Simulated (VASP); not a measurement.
A run of VASP 6.6.1 is set up as follows.

The input INCAR:

```
SYSTEM = Ti2BN
PREC = Normal
ENCUT = 520
EDIFF = 1E-5
ISMEAR = 0
SIGMA = 0.15
LREAL = Auto
LASPH = .TRUE.
NELM = 80
ALGO = Fast
ISIF = 3
LWAVE = .FALSE.
LCHARG = .FALSE.
GGA = PE
IBRION = 2
NSW = 110
EDIFFG = -0.03
ISYM = 0
KPAR = 4
```

KPOINTS

```
regular mesh
0
G
  7 7 7
  0 0 0
```

POSCAR

```
Ti2BN
1.0
    1.6489695100     -8.6138925500      0.1800113800
    1.4441134000      8.5765353000     -0.1535621100
    0.0253982900     -0.0584128100      3.0435290300
Ti B N
4 2 2
Direct
    0.6901757700      0.2982989600      0.2727430200
    0.0740751100      0.9310615200      0.7282636600
    0.2912257700      0.6780850100      0.7290877400
    0.9347958600      0.0875951100      0.2647956400
    0.5135906700      0.4566396700      0.2438435400
    0.4868063300      0.5410796200      0.7554325200
    0.1874370200      0.8144815600      0.7452265900
    0.7810203500      0.1597657100      0.2683658900
```

Potentials or basis: VASP PAW PBE potentials, release 64 (Ti_sv, B, N).

Run with:

```sh
$ cat potpaw_PBE.64/Ti_sv/POTCAR potpaw_PBE.64/B/POTCAR potpaw_PBE.64/N/POTCAR > POTCAR
$ mpirun -np 4 vasp_std > vasp.out
```

(1) Predict the space group after relaxing (to 0.05 Å).

(2) Estimate the relaxed cell.

(3) Predict the relaxed volume.

(4) What does it give for the band gap on the k mesh?

Results:

(1) Cmcm (No. 63).

(2) a = 8.753 Å, b = 8.753 Å, c = 3.014 Å, α = 89.98°, β = 90.02°, γ = 159.32°.

(3) 10.19 Å³/atom.

(4) none (metal or under the smearing width).

Cost: the PBE cell relaxation behind this (8 atoms in its input) needed 32 min (wall time) on 4 MPI ranks of Intel Xeon 6975P-C (Granite Rapids). The host was shared with other jobs, which can slow a run.

A closer look at the VASP input:

The output of the VASP run above holds a warning:

```
You have a (more or less) 'small supercell' and for smaller cells
it is recommended to use the reciprocal-space projection scheme!
The real-space optimization is not efficient for small cells and it
is also less accurate ...
Therefore, set LREAL=.FALSE. in the INCAR file.
```

LREAL = Auto evaluates the projectors on a real-space grid. That approximation is meant to save time in large cells, and LREAL = .FALSE. avoids its error.

So the calculation was run again with this line in the INCAR, and nothing else changed:

```
LREAL = .FALSE.
```

The warning no longer appears.

|  | first run | second run |
| --- | --- | --- |
| relaxed volume per atom (Å³) | 10.19 | 10.20 |
| relaxed length of the first cell vector (Å) | 8.753 | 8.755 |
| relaxed length of the second cell vector (Å) | 8.753 | 8.754 |
| relaxed length of the third cell vector (Å) | 3.014 | 3.015 |

Here the values hardly move, which could only be known by checking.

Both runs used VASP 6.6.1, the later one in a build with local bug fixes. The second took 169 min on one core of an Intel Xeon Platinum 8375C, on a shared host.
